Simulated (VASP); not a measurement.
# LuAl3N4 (P1) in VASP: relaxation of cell and atoms with PBE

Aim: the relaxation of cell and atoms of LuAl3N4 with PBE.

Program: VASP 6.6.1. These are calculated values, not measurements. Logs are shortened: lines on timing, memory, paths and dates and some standing lists are left out, and cuts for length are marked.

## (1) Starting point

The typed cell holds 8 atoms: a = 3.147 Å, b = 3.143 Å, c = 10.643 Å, α = 88.69°, β = 90.86°, γ = 119.61°.

The cell was built by a generator and needn't be a form met in nature.

## (2) Relaxation of cell and atoms, PBE

INCAR reads:

```
PREC = Normal
ENCUT = 520
EDIFF = 1E-5
ISMEAR = 0
SIGMA = 0.05
LREAL = Auto
LASPH = T
NELM = 80
ALGO = Fast
ISIF = 3
LWAVE = F
LCHARG = F
GGA = PE
IBRION = 2
NSW = 110
EDIFFG = -0.03
ISYM = 0
```

KPOINTS reads:

```
Automatic mesh
0
Gamma
  6 6 2
```

POSCAR reads:

```
LuAl3N4
1.0
    3.1464080500      0.0117499300     -0.0241481600
   -1.5630287800      2.7267069100      0.0366525700
   -0.0791843800      0.0930636600     10.6426298800
Lu Al N
1 3 4
Direct
    0.9723707700      0.9737837400      0.9037672200
    0.3296464000      0.6674933900      0.6507031900
    0.3724690800      0.6708552900      0.1761313000
    0.6764342600      0.3610061000      0.4261703200
    0.3747225100      0.6628681300      0.4733087200
    0.3193666000      0.6400675500      0.9990593900
    0.6918763300      0.3106078100      0.2366245900
    0.6707405700      0.3402614500      0.7141487300
```

Potentials or basis: VASP PAW PBE potentials, release 64 (Lu, Al, N).

Run with:

```
$ cat potpaw_PBE.64/Lu/POTCAR potpaw_PBE.64/Al/POTCAR potpaw_PBE.64/N/POTCAR > POTCAR
$ mpirun -np 1 vasp_std > vasp.out
```

OUTCAR:

```text
PREC = Normal
   ENCUT = 520
   EDIFF = 1E-5
   ISMEAR = 0
   LREAL = Auto
   LASPH = T
   NELM = 80
   ISIF = 3
   GGA = PE
   IBRION = 2
   NSW = 110
   EDIFFG = -0.03
   ISYM = 0

 ion  position               nearest neighbor table
   1  0.972  0.974  0.904-   6 2.06   6 2.09   6 2.10   8 2.68   8 2.69   8 2.78   2 3.21   2 3.27
                             2 3.27   3 3.34   3 3.44   3 3.50
   2  0.330  0.667  0.651-   5 1.90   8 1.92   8 1.93   8 1.97   4 2.98   4 3.01   4 3.02   1 3.21
                             1 3.27   1 3.27
   3  0.372  0.671  0.176-   7 1.87   6 1.89   7 1.94   7 1.97   4 3.11   4 3.28   4 3.29   1 3.34
                             1 3.44   1 3.50
   4  0.676  0.361  0.426-   5 1.73   5 1.97   5 1.98   7 2.03   2 2.98   2 3.01   2 3.02   3 3.11
                             3 3.28   3 3.29
   5  0.375  0.663  0.473-   4 1.73   2 1.90   4 1.97   4 1.98
   6  0.319  0.640  0.999-   3 1.89   1 2.06   1 2.09   1 2.10
   7  0.692  0.311  0.237-   3 1.87   3 1.94   3 1.97   4 2.03
   8  0.671  0.340  0.714-   2 1.92   2 1.93   2 1.97   1 2.68   1 2.69   1 2.78

IMPORTANT INFORMATION: All symmetrisations will be switched off!
NOSYMM: (Re-)initialisation of all symmetry stuff for point group C_1.

----------------------------------------------------------------------------------------

                                     Primitive cell

  volume of cell :      91.4897

  direct lattice vectors                    reciprocal lattice vectors
     3.146408050  0.011749930 -0.024148160     0.317149768  0.181789245  0.000770048
    -1.563028780  2.726706910  0.036652570    -0.001391387  0.365988328 -0.003210709
    -0.079184380  0.093063660 10.642629880     0.000724406 -0.000847961  0.093974543

  length of vectors
     3.146522654  3.143140619 10.643331329     0.365556970  0.366005056  0.093981160

  position of ions in fractional coordinates (direct lattice)
     0.972370770  0.973783740  0.903767220
     0.329646400  0.667493390  0.650703190
     0.372469080  0.670855290  0.176131300
     0.676434260  0.361006100  0.426170320
     0.374722510  0.662868130  0.473308720
     0.319366600  0.640067550  0.999059390
     0.691876330  0.310607810  0.236624590
     0.670740570  0.340261450  0.714148730

  ion indices of the primitive-cell ions
   primitive index   ion index
                 1           1
                 2           2
                 3           3
                 4           4
                 5           5
                 6           6
                 7           7
                 8           8

----------------------------------------------------------------------------------------

 KPOINTS: Automatic mesh

Automatic generation of k-mesh.
 Grid dimensions read from file:
 generate k-points for:    6    6    2

 Generating k-lattice:

  Cartesian coordinates                     Fractional coordinates (reciprocal lattice)
     0.052858295  0.030298208  0.000128341     0.166666667  0.000000000  0.000000000
    -0.000231898  0.060998055 -0.000535118     0.000000000  0.166666667  0.000000000
     0.000362203 -0.000423981  0.046987271     0.000000000 -0.000000000  0.500000000

  Length of vectors
     0.060926162  0.061000843  0.046990580

  Shift w.r.t. Gamma in fractional coordinates (k-lattice)
     0.000000000  0.000000000  0.000000000

 Subroutine IBZKPT returns following result:
 ===========================================

 Found     40 irreducible k-points:

 Following reciprocal coordinates:
            Coordinates               Weight
  0.000000  0.000000  0.000000      1.000000
  0.166667  0.000000 -0.000000      2.000000
  0.333333  0.000000  0.000000      2.000000
  0.500000  0.000000 -0.000000      1.000000
 -0.000000  0.166667 -0.000000      2.000000
  0.166667  0.166667 -0.000000      2.000000
[... 16 lines left out ...]
  0.333333 -0.000000  0.500000      2.000000
  0.500000  0.000000  0.500000      1.000000
 [... further k-points ...]
   k-points           NKPTS =     40   k-points in BZ     NKDIM =     40   number of bands    NBANDS=     32
   number of dos      NEDOS =    301   number of ions     NIONS =      8
   total plane-waves  NPLWV =  19440
   dimension x,y,z NGX =    18 NGY =   18 NGZ =   60
   dimension x,y,z NGXF=    36 NGYF=   36 NGZF=  120
   ions per type =               1   3   4
   NGX,Y,Z   is equivalent  to a cutoff of   9.51,  9.52,  9.37 a.u.
   NGXF,Y,Z  is equivalent  to a cutoff of  19.02, 19.04, 18.74 a.u.
 SYSTEM =  unknown system
   PREC   = normal    normal or accurate (medium, high low for compatibility)
   ISTART =      0    job   : 0-new  1-cont  2-samecut
   ICHARG =      2    charge: 1-file 2-atom 10-const
   ISPIN  =      1    spin polarized calculation?
   LNONCOLLINEAR =      F non collinear calculations
   LSORBIT =      F    spin-orbit coupling
   LASPH  =      T    aspherical Exc in radial PAW
   ENCUT  =  520.0 eV  38.22 Ry    6.18 a.u.   5.85  5.84 19.79*2*pi/ulx,y,z
   NELM   =     80;   NELMIN=  2; NELMDL= -5     # of ELM steps
   EDIFF  = 0.1E-04   stopping-criterion for ELM
   LREAL  =      T    real-space projection
   EDIFFG = -.3E-01   stopping-criterion for IOM
   NSW    =    110    number of steps for IOM
   IBRION =      2    ionic relax: 0-MD 1-quasi-New 2-CG
   NFREE  =      1    steps in history (QN), initial steepest desc. (CG)
   ISIF   =      3    stress and relaxation
   ISYM   =      0    0-nonsym 1-usesym 2-fastsym
   POTIM  = 0.5000    time-step for ionic-motion
   TEBEG  =    0.0;   TEEND  =   0.0 temperature during run
   PSTRESS=    0.0 pullay stress
   NELECT =      54.0000    total number of electrons
   NUPDOWN=      -1.0000    fix difference up-down
   EMIN   =  10.00;   EMAX   =-10.00  energy-range for DOS
   EFERMI =   0.00;   METHOD = LEGACY
   ISMEAR =     0;   SIGMA  =   0.05  broadening in eV -4-tet -1-fermi 0-gaus
   EFERMI_NEDOS =   21; number of points for ismear=-14 and -15
   IALGO  =     68    algorithm
   IMIX   =      4    mixing-type and parameters
     AMIX     =   0.40;   BMIX     =  1.00
     AMIX_MAG =   1.60;   BMIX_MAG =  1.00
  volume/ion in A,a.u.               =      11.44        77.18
  Fermi-wavevector in a.u.,A,eV,Ry     =   1.373247  2.595061 25.657978  1.885808
  Thomas-Fermi vector in A             =   2.498781
   LORBIT       =      0    0 simple, 1 ext, 2 COOP (PROOUT), +10 PAW based schemes
   GGA     = PE    functional components
   LHFCALC =     F    Hartree Fock is set to
   AEXX    =    0.0000 exact exchange contribution
   IVDW    =     0    specifies the selected vdW correction
   LEPSILON=     F    determine dielectric tensor
   LRPA    =     F    only Hartree local field effects (RPA)
 conjugate gradient relaxation of ions
 non-spin polarized calculation
 RMM-DIIS sequential band-by-band and
 Gauss-broadening in eV      SIGMA  =   0.05
  energy-cutoff  :      520.00
  volume of cell :       91.49
 maximum number of plane-waves:      2480
   NGX = 11   NGY = 11   NGZ = 39

--------------------------------------- Ionic step        1  -------------------------------------------

 number of electron      54.0000004 magnetization

 Free energy of the ion-electron system (eV)
  ---------------------------------------------------
  ext. energy  EPLUGINS =         0.00000000
  ---------------------------------------------------
  free energy    TOTEN  =       -59.03449966 eV

  energy without entropy =      -59.03449966  energy(sigma->0) =      -59.03449966

------------------------ aborting loop because EDIFF is reached ----------------------------------------

  FORCE on cell =-STRESS in cart. coord.  units (eV):
  Direction    XX          YY          ZZ          XY          YZ          ZX
  --------------------------------------------------------------------------------------
  -------------------------------------------------------------------------------------
  Total        6.2518733      3.6771186     -2.8746285     -1.9888697     -0.4799263     -0.4355908
  in kB      109.4835271     64.3941257    -50.3408270    -34.8293162     -8.4045247     -7.6281162
  external PRESSURE =      41.1789419 kB  Pullay stress =       0.0000000 kB
[... 107 lines left out ...]
  FREE ENERGIE OF THE ION-ELECTRON SYSTEM (eV)
  ---------------------------------------------------
  free  energy   TOTEN  =       -59.6271156412 eV

  energy  without entropy=      -59.6271156412  energy(sigma->0) =      -59.62711564

[... ionic steps 4 to 30 ...]

--------------------------------------- Ionic step       31  -------------------------------------------

 number of electron      53.9999993 magnetization

------------------------ aborting loop because EDIFF is reached ----------------------------------------

  FORCE on cell =-STRESS in cart. coord.  units (eV):
  Direction    XX          YY          ZZ          XY          YZ          ZX
  --------------------------------------------------------------------------------------
  -------------------------------------------------------------------------------------
  Total       -0.0403611     -0.0492411      0.0425353     -0.0193747      0.0044152     -0.0071254
  in kB       -0.6919437     -0.8441798      0.7292171     -0.3321555      0.0756937     -0.1221572
  external PRESSURE =      -0.2689688 kB  Pullay stress =       0.0000000 kB
[... 69 lines left out ...]
  energy  without entropy=      -59.7156226134  energy(sigma->0) =      -59.71562261

--------------------------------------- Ionic step       33  -------------------------------------------

 number of electron      53.9999993 magnetization

 Free energy of the ion-electron system (eV)
  ---------------------------------------------------
  ext. energy  EPLUGINS =         0.00000000
  ---------------------------------------------------
  free energy    TOTEN  =       -59.71568517 eV

  energy without entropy =      -59.71568517  energy(sigma->0) =      -59.71568517

 E-fermi :   5.2217     XC(G=0): -11.1518

 val. band max:        5.0084913371   @ k =   0.5000   0.0000   0.5000
 cond. band min:       7.8306280657   @ k =   0.5000   0.0000   0.5000
 fundamental gap:      2.8221367286
 Fermi energy:         5.2217197214

 k-point     1 :       0.0000    0.0000    0.0000
  band No.  band energies     occupation
      1     -48.5260      2.00000
      2     -19.5548      2.00000
      3     -18.9495      2.00000
      4     -18.9454      2.00000
      5     -10.1408      2.00000
      6      -9.2513      2.00000
[... 829 lines left out ...]
     31      10.8121      0.00000
     32      11.7372      0.00000

 [... further k-points ...]

------------------------ aborting loop because EDIFF is reached ----------------------------------------

  FORCE on cell =-STRESS in cart. coord.  units (eV):
  Direction    XX          YY          ZZ          XY          YZ          ZX
  --------------------------------------------------------------------------------------
  -------------------------------------------------------------------------------------
  Total       -0.1479429     -0.1500142     -0.1741229     -0.0168616      0.0082464     -0.0014405
  in kB       -2.5357122     -2.5712139     -2.9844317     -0.2890052      0.1413423     -0.0246899
  external PRESSURE =      -2.6971193 kB  Pullay stress =       0.0000000 kB
[... 23 lines left out ...]
  FREE ENERGIE OF THE ION-ELECTRON SYSTEM (eV)
  ---------------------------------------------------
  free  energy   TOTEN  =       -59.7156851721 eV

  energy  without entropy=      -59.7156851721  energy(sigma->0) =      -59.71568517

 reached required accuracy - stopping structural energy minimisation
```

Run time: 28 min. Hardware: 1 thread of Intel Xeon Platinum 8488C (Sapphire Rapids), shared host; peak memory 0.22 GiB.

Results:

```yaml
Free_energy: -59.7157 eV
Relaxed_volume: 11.68 Å³/atom
Relaxed_cell: a = 3.205 Å, b = 3.203 Å, c = 10.511 Å, α = 90.03°, β = 90.01°, γ = 119.99°
Space_group_after_relaxing_to_0.05_Å: P3m1 (No. 156)
Energy_gained_by_relaxing: 85.1 meV/atom
Ionic_steps: 33
Pressure_after_relaxing: -0.3 GPa
Largest_force_after_relaxing: 0.018 eV/Å
Band_gap_on_the_k_mesh: 2.82 eV, direct
```

Forces on the atoms (eV/Å):
```
Lu   0.001  0.000 -0.001
Al   0.003 -0.006 -0.008
Al   0.006  0.000  0.005
Al  -0.012  0.000 -0.002
N   -0.002 -0.001  0.013
N    0.002  0.014 -0.012
N    0.002  0.001  0.006
N    0.001 -0.008 -0.001
```

The path:
| step | energy change (eV) | largest force (eV/Å) | pressure (GPa) | volume (Å³) |
| --- | --- | --- | --- | --- |
| 1 | 0.0000 | 4.8668 | 4.12 | 91.49 |
| 2 | -0.3019 | 2.2244 | -1.31 | 95.35 |
| 3 | -0.5926 | 0.6260 | -1.60 | 93.54 |
| 4 | -0.5925 | 0.5852 | 0.20 | 93.50 |
| 5 | -0.6420 | 0.3755 | -0.29 | 93.78 |
| 6 | -0.6423 | 0.3795 | -0.56 | 93.81 |
| 7 | -0.6588 | 0.2736 | -0.67 | 93.39 |
| 8 | -0.6588 | 0.2948 | 0.17 | 93.31 |
| 9 | -0.6590 | 0.2850 | 0.34 | 93.34 |
| 10 | -0.6660 | 0.1476 | -0.09 | 93.47 |
| 11 | -0.6664 | 0.2096 | 0.02 | 93.50 |
| 12 | -0.6713 | 0.1379 | -0.27 | 93.60 |
| 13 | -0.6714 | 0.1470 | -0.18 | 93.60 |
| 14 | -0.6747 | 0.0850 | -0.07 | 93.48 |
| 15 | -0.6760 | 0.1755 | 0.36 | 93.33 |
| 16 | -0.6779 | 0.1179 | -0.10 | 93.41 |
| 17 | -0.6792 | 0.1092 | -0.32 | 93.53 |
| 18 | -0.6801 | 0.0760 | -0.03 | 93.37 |
| 19 | -0.6801 | 0.0998 | 0.31 | 93.29 |
| 20 | -0.6802 | 0.0850 | 0.03 | 93.31 |
| 21 | -0.6802 | 0.0952 | 0.27 | 93.30 |
| 22 | -0.6802 | 0.0867 | 0.09 | 93.30 |
| 23 | -0.6806 | 0.0415 | 0.25 | 93.31 |
| 24 | -0.6807 | 0.0478 | 0.13 | 93.31 |
| 25 | -0.6810 | 0.0353 | 0.02 | 93.40 |
| 26 | -0.6810 | 0.0338 | 0.09 | 93.44 |
| 27 | -0.6809 | 0.0479 | -0.25 | 93.52 |
| 28 | -0.6810 | 0.0477 | -0.27 | 93.46 |
| 29 | -0.6810 | 0.0508 | -0.21 | 93.45 |
| 30 | -0.6810 | 0.0560 | -0.09 | 93.44 |
| 31 | -0.6811 | 0.0386 | -0.03 | 93.46 |
| 32 | -0.6811 | 0.0364 | 0.03 | 93.45 |
| 33 | -0.6812 | 0.0185 | -0.27 | 93.48 |

Final structure:
```
CELL_PARAMETERS angstrom
3.20544 0.00076 0.00020
-1.60212 2.77408 -0.00124
-0.00199 -0.00278 10.51085
ATOMIC_POSITIONS crystal
Lu 0.00637 0.99164 0.90148
Al 0.34393 0.66393 0.65343
Al 0.34200 0.66081 0.17744
Al 0.67751 0.32954 0.41574
N 0.34410 0.66305 0.47505
N 0.34049 0.65916 0.99969
N 0.67579 0.32796 0.23711
N 0.67744 0.33085 0.71998
```

Levels at points of the mesh, in eV from the valence-band top:
```tsv
k point	band 23	band 24	band 25	band 26	band 27	band 28	band 29	band 30	band 31	band 32
(0.00, 0.00, 0.00)	-0.52	-0.52	-0.51	-0.19	-0.19	3.01	4.36	5.46	6.05	6.07
(0.50, 0.00, 0.00)	-1.97	-1.23	-1.20	-1.13	-0.03	2.99	4.30	4.84	6.19	6.80
(0.00, 0.50, 0.00)	-1.98	-1.25	-1.21	-1.15	-0.04	3.00	4.31	4.84	6.20	6.87
(0.50, 0.50, 0.00)	-1.98	-1.23	-1.20	-1.14	-0.03	2.99	4.31	4.84	6.19	6.82
(0.00, 0.00, 0.50)	-1.19	-0.49	-0.48	-0.22	-0.21	3.27	4.53	5.02	6.06	6.07
(0.50, 0.00, 0.50)	-1.69	-1.50	-1.27	-0.95	0.00	2.82	4.49	4.99	5.80	6.73
(0.00, 0.50, 0.50)	-1.69	-1.51	-1.28	-0.97	-0.01	2.83	4.50	4.98	5.80	6.76
(0.50, 0.50, 0.50)	-1.69	-1.51	-1.27	-0.96	-0.01	2.83	4.50	4.98	5.80	6.74
```

Caveat: spin-orbit coupling is left out, which moves the levels of the heavy elements. A k mesh can miss the band edges.

Follow-up:

There is a warning in the output of the VASP run above:

```
You have a (more or less) 'small supercell' and for smaller cells
it is recommended to use the reciprocal-space projection scheme!
The real-space optimization is not efficient for small cells and it
is also less accurate ...
Therefore, set LREAL=.FALSE. in the INCAR file.
```

LREAL = Auto evaluates the projectors on a real-space grid. That approximation is meant to save time in large cells, and LREAL = .FALSE. avoids its error.

The run was repeated with this line in the INCAR, and nothing else changed:

```
LREAL = .FALSE.
```

The warning no longer appears.

|  | first run | second run |
| --- | --- | --- |
| energy per atom, σ → 0 (eV) | -7.4645 | -7.4647 |
| relaxed volume per atom (Å³) | 11.68 | 11.67 |
| relaxed length of the first cell vector (Å) | 3.205 | 3.204 |
| relaxed length of the second cell vector (Å) | 3.203 | 3.203 |
| relaxed length of the third cell vector (Å) | 10.511 | 10.504 |
| gap on the k mesh (eV) | 2.82 | 2.82 |

Here the values hardly move, which could only be known by checking.

Both runs used VASP 6.6.1, the later one in a build with local bug fixes. The second took 16 min on one core of an Intel Xeon 6975P-C, on a shared host.
